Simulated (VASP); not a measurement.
# KMnAs: input slips in a magnetic run and what they do, part 2 of 2

Some runs on the magnet KMnAs get a fault in the input on purpose. Which of them show, and how? The starting structure is a computed structure from the Materials Project. The reference starts from ferromagnetic moments.

VASP 6.6.1.

Results so far: reference 3.66 μB on Mn; spin polarisation switched off 0.00 μB on Mn.

## 6. Run with starting moments of zero

Level of this step: PBEsol, zero-moment start; plane waves and PAW (As, Mn_pv, K_sv) (VASP).

A slip made on purpose: starting moments of zero. Against step 2 the input has MAGMOM = 0 0 0 0 0 0 (also changed: NELM).

INCAR

```
SYSTEM = KMnAs
PREC = Accurate
ENCUT = 400
EDIFF = 1E-06
NELM = 60
ISMEAR = 1
SIGMA = 0.1
LREAL = .FALSE.
ALGO = Normal
GGA = PS
NBANDS = 36
ISPIN = 2
MAGMOM = 0 0 0 0 0 0
LMAXMIX = 4
LORBIT = 11
LWAVE = .FALSE.
LCHARG = .FALSE.
KPAR = 4
```

POSCAR

```
KMnAs
1.0
    4.3718670000      0.0000000000      0.0000000000
    0.0000000000      4.3718670000      0.0000000000
    0.0000000000      0.0000000000      7.9746310000
As Mn K
2 2 2
Direct
    0.0000000000      0.5000000000      0.8292650000
    0.5000000000      0.0000000000      0.1707350000
    0.0000000000      0.0000000000      0.0000000000
    0.5000000000      0.5000000000      0.0000000000
    0.0000000000      0.5000000000      0.3471420000
    0.5000000000      0.0000000000      0.6528580000
```

KPOINTS

```
Automatic mesh
0
Gamma
6 6 4
0 0 0
```

PAW data sets: As, Mn_pv and K_sv (PBE family, release 64).

Command:

```
mpirun -np 4 vasp_std
```

Output:

```text
[... set-up lines as in an earlier step ...]
 entering main loop
       N       E                     dE             d eps       ncg     rms          rms(c)
DAV:   1     0.433432411135E+03    0.43343E+03   -0.24642E+04  4896   0.120E+03
DAV:   2     0.960408976516E-01   -0.43334E+03   -0.42007E+03  4424   0.374E+02
DAV:   3    -0.343024184192E+02   -0.34398E+02   -0.33780E+02  6264   0.100E+02
DAV:   4    -0.354795710336E+02   -0.11772E+01   -0.11666E+01  5756   0.147E+01
[...]
DAV:  20    -0.311659717040E+02   -0.95548E-04   -0.35682E-05  4376   0.360E-02    0.872E-03
DAV:  21    -0.311659915012E+02   -0.19797E-04   -0.69942E-06  3900   0.200E-02    0.241E-03
DAV:  22    -0.311659913806E+02    0.12062E-06   -0.41526E-07  2780   0.292E-03
   1 F= -.31165991E+02 E0= -.31165598E+02  d E =-.118121E-02  mag=    -0.0000
```

The job ended after 3.8 min (4 MPI ranks of AMD EPYC 7R43, shared host; peak memory 1.4 GiB).

From OUTCAR (step 6):

```text
  Total      -11.9389602    -11.9389602     -7.5317887      0.0000000     -0.0000000      0.0000000
  in kB     -125.4967874   -125.4967874    -79.1706536      0.0000000     -0.0000000      0.0000000
  external PRESSURE =    -110.0547428 kB  Pullay stress =       0.0000000 kB

 POSITION                                       TOTAL-FORCE (eV/Angst)
 -----------------------------------------------------------------------------------
      0.00000      2.18593      6.61308        -0.000000      0.000000      1.759273
      2.18593      0.00000      1.36155        -0.000000     -0.000000     -1.759273
      0.00000      0.00000      0.00000        -0.000000     -0.000000      0.000000
      2.18593      2.18593      0.00000         0.000000      0.000000      0.000000
      0.00000      2.18593      2.76833        -0.000000      0.000000     -0.336443
      2.18593      0.00000      5.20630         0.000000      0.000000      0.336443
 -----------------------------------------------------------------------------------
    total drift:                                0.000000      0.000000     -0.000000

  FREE ENERGIE OF THE ION-ELECTRON SYSTEM (eV)
  ---------------------------------------------------
  free  energy   TOTEN  =       -31.1659913806 eV

  energy  without entropy=      -31.1648101724  energy(sigma->0) =      -31.16559764

 magnetization (x)
# of ion       s       p       d       tot
------------------------------------------
    1        0.000   0.000   0.000   0.000
    2        0.000   0.000   0.000   0.000
    3        0.000   0.000   0.000   0.000
    4        0.000   0.000   0.000   0.000
    5        0.000   0.000   0.000   0.000
    6        0.000   0.000   0.000   0.000
--------------------------------------------------
tot          0.000   0.000   0.000   0.000

[... 2 parts as in an earlier step ...]

[... 1 further part left out ...]
[key lines of the parts left out:]
E-fermi :   3.0690
```

Starting moments of zero: the moments inside the Mn spheres have a mean size of 0.00 μB, and the cell carries 0.00 μB, with no gap.

## 7. Run with a smearing far too wide

A slip made on purpose: a smearing far too wide. Against step 2 the input has ISMEAR = -1 and SIGMA = 0.8 (also changed: NELM).

INCAR: that of step 6 with these lines changed.

```diff
@@ -5,4 +5,4 @@
 NELM = 60
-ISMEAR = 1
-SIGMA = 0.1
+ISMEAR = -1
+SIGMA = 0.8
 LREAL = .FALSE.
@@ -12,3 +12,3 @@
 ISPIN = 2
-MAGMOM = 0 0 0 0 0 0
+MAGMOM = 0 0 4 4 0 0
 LMAXMIX = 4
```

POSCAR is that of step 6.

KPOINTS is that of step 6.

Command:

```
mpirun -np 4 vasp_std
```

Output:

```text
[... set-up lines as in an earlier step ...]
 entering main loop
       N       E                     dE             d eps       ncg     rms          rms(c)
DAV:   1     0.431625274346E+03    0.43163E+03   -0.24639E+04  4912   0.120E+03
DAV:   2    -0.483726448709E+01   -0.43646E+03   -0.42275E+03  4480   0.375E+02
DAV:   3    -0.392699834606E+02   -0.34433E+02   -0.33607E+02  6232   0.100E+02
DAV:   4    -0.405470226593E+02   -0.12770E+01   -0.12563E+01  5848   0.149E+01
[...]
DAV:  26    -0.380388883368E+02   -0.14661E-05   -0.14705E-05  2260   0.102E-03    0.357E-04
DAV:  27    -0.380388895726E+02   -0.12358E-05   -0.12351E-05  2268   0.580E-04    0.220E-04
DAV:  28    -0.380388904715E+02   -0.89886E-06   -0.90582E-06  2268   0.595E-04
 -----------------------------------------------------------------------------
|                                                                             |
|           W    W    AA    RRRRR   N    N  II  N    N   GGGG   !!!           |
|           W    W   A  A   R    R  NN   N  II  NN   N  G    G  !!!           |
|           W    W  A    A  R    R  N N  N  II  N N  N  G       !!!           |
|           W WW W  AAAAAA  RRRRR   N  N N  II  N  N N  G  GGG   !            |
|           WW  WW  A    A  R   R   N   NN  II  N   NN  G    G                |
|           W    W  A    A  R    R  N    N  II  N    N   GGGG   !!!           |
|                                                                             |
|     Your highest band is occupied at some k-points! Unless you are          |
|     performing a calculation for an insulator or semiconductor, without     |
|     unoccupied bands, you have included TOO FEW BANDS!! Please increase     |
|     the parameter NBANDS in file INCAR to ensure that the highest band      |
|     is unoccupied at all k-points. It is always recommended to include      |
|     a few unoccupied bands to accelerate the convergence of                 |
|     molecular-dynamics runs (even for insulators or semiconductors),        |
|     since the presence of unoccupied bands improves wavefunction            |
|     prediction and helps to suppress 'band-crossings'.                      |
|                                                                             |
 -----------------------------------------------------------------------------

   1 F= -.38038890E+02 E0= -.32339278E+02  d E =-.113992E+02  mag=     0.0003
```

It took 4.7 min on 4 MPI ranks; peak memory 1.4 GiB; 19 min of CPU time.

Parts of OUTCAR (step 7):

```text
  Total       -5.5785398     -5.5785398     -2.9383954      0.0000000      0.0000000      0.0000000
  in kB      -58.6390117    -58.6390117    -30.8870433      0.0000000      0.0000000      0.0000000
  external PRESSURE =     -49.3883555 kB  Pullay stress =       0.0000000 kB

 POSITION                                       TOTAL-FORCE (eV/Angst)
 -----------------------------------------------------------------------------------
      0.00000      2.18593      6.61308        -0.000000     -0.000000      0.985393
      2.18593      0.00000      1.36155         0.000000      0.000000     -0.985393
      0.00000      0.00000      0.00000        -0.000000      0.000000      0.000000
      2.18593      2.18593      0.00000        -0.000000     -0.000000      0.000000
      0.00000      2.18593      2.76833         0.000000      0.000000     -0.149050
      2.18593      0.00000      5.20630         0.000000      0.000000      0.149050
 -----------------------------------------------------------------------------------
    total drift:                                0.000000      0.000000      0.000000

  FREE ENERGIE OF THE ION-ELECTRON SYSTEM (eV)
  ---------------------------------------------------
  free  energy   TOTEN  =       -38.0388904715 eV

  energy  without entropy=      -26.6396646599  energy(sigma->0) =      -32.33927757

 magnetization (x)
# of ion       s       p       d       tot
------------------------------------------
    1        0.000  -0.000  -0.000  -0.000
    2        0.000  -0.000  -0.000  -0.000
    3       -0.000   0.000   0.000   0.000
    4       -0.000   0.000   0.000   0.000
    5       -0.000   0.000  -0.000  -0.000
    6       -0.000   0.000  -0.000  -0.000
--------------------------------------------------
tot         -0.000  -0.000   0.000   0.000

[... 2 parts as in an earlier step ...]

[... 1 further part left out ...]
[key lines of the parts left out:]
E-fermi :   3.0322
```

A smearing far too wide: the moments inside the Mn spheres have a mean size of 0.00 μB, and the cell carries 0.00 μB, with no gap.

## 8. The runs compared

```
                                   run            ended  mean size of the moment on Mn (μB)  cell (μB)  gap on the mesh (eV)  core minutes
                             reference        converged                                3.66       8.04                  none          11.8
              too few electronic steps    not converged                                   -          -                     -          4.33
        spin polarisation switched off        converged                                 0.0          -                  none          6.13
a total moment fixed by a leftover tag  cut off by time                                   -          -                     -          27.9
              starting moments of zero        converged                                 0.0        0.0                  none          15.0
               a smearing far too wide        converged                                 0.0        0.0                  none          18.9
```

Core minutes are wall time times ranks of the run shown, on a shared host.

## 9. Outcome

```yaml
mean_size_of_the_moment_on_mn_reference: 3.66 μB
mean_size_of_the_moment_on_mn_spin_polarisation_switched_off: 0.00 μB
mean_size_of_the_moment_on_mn_starting_moments_of_zero: 0.00 μB
mean_size_of_the_moment_on_mn_a_smearing_far_too_wide: 0.00 μB
run_with_too_few_electronic_steps: not converged
run_with_a_total_moment_fixed_by_a_leftover_tag: cut off by time
```

In words: The run with too few electronic steps didn't converge. The run with a total moment fixed by a leftover tag was cut off by time, so it gives no result to compare. Finished, but with signs in the output that stand out against the reference: spin polarisation switched off, with the Mn moment changed from 3.66 to 0.00 μB and the energy by +288 meV an atom (signs: no moments, where the reference has up to 3.66 μB, a stress of up to 12.5 GPa and forces of up to 1.76 eV/Å); starting moments of zero, with the Mn moment changed from 3.66 to 0.00 μB and the energy by +288 meV an atom (signs: no moments, where the reference has up to 3.66 μB, a stress of up to 12.5 GPa and forces of up to 1.76 eV/Å); a smearing far too wide, with the Mn moment changed from 3.66 to 0.00 μB (signs: a warning that the highest band is occupied, a largest site moment of 0.00 μB against 3.66 μB, a stress of up to 5.9 GPa, a large entropy term in the energy and forces of up to 0.99 eV/Å). Further runs on this material are not shown.

[Lines on the potential files, build, host, timing and source positions are cut from VASP's logs without a mark.]

[Logs are printed without paths, hosts, clocks, repeated set-up lines and the standing remarks that a program may print on its own settings, such as how far it seeks lower states.]

[Hosts, paths, dates, database ids (printed as entryN), source tags and the programs' standing remarks are cut or masked in the printed files.]
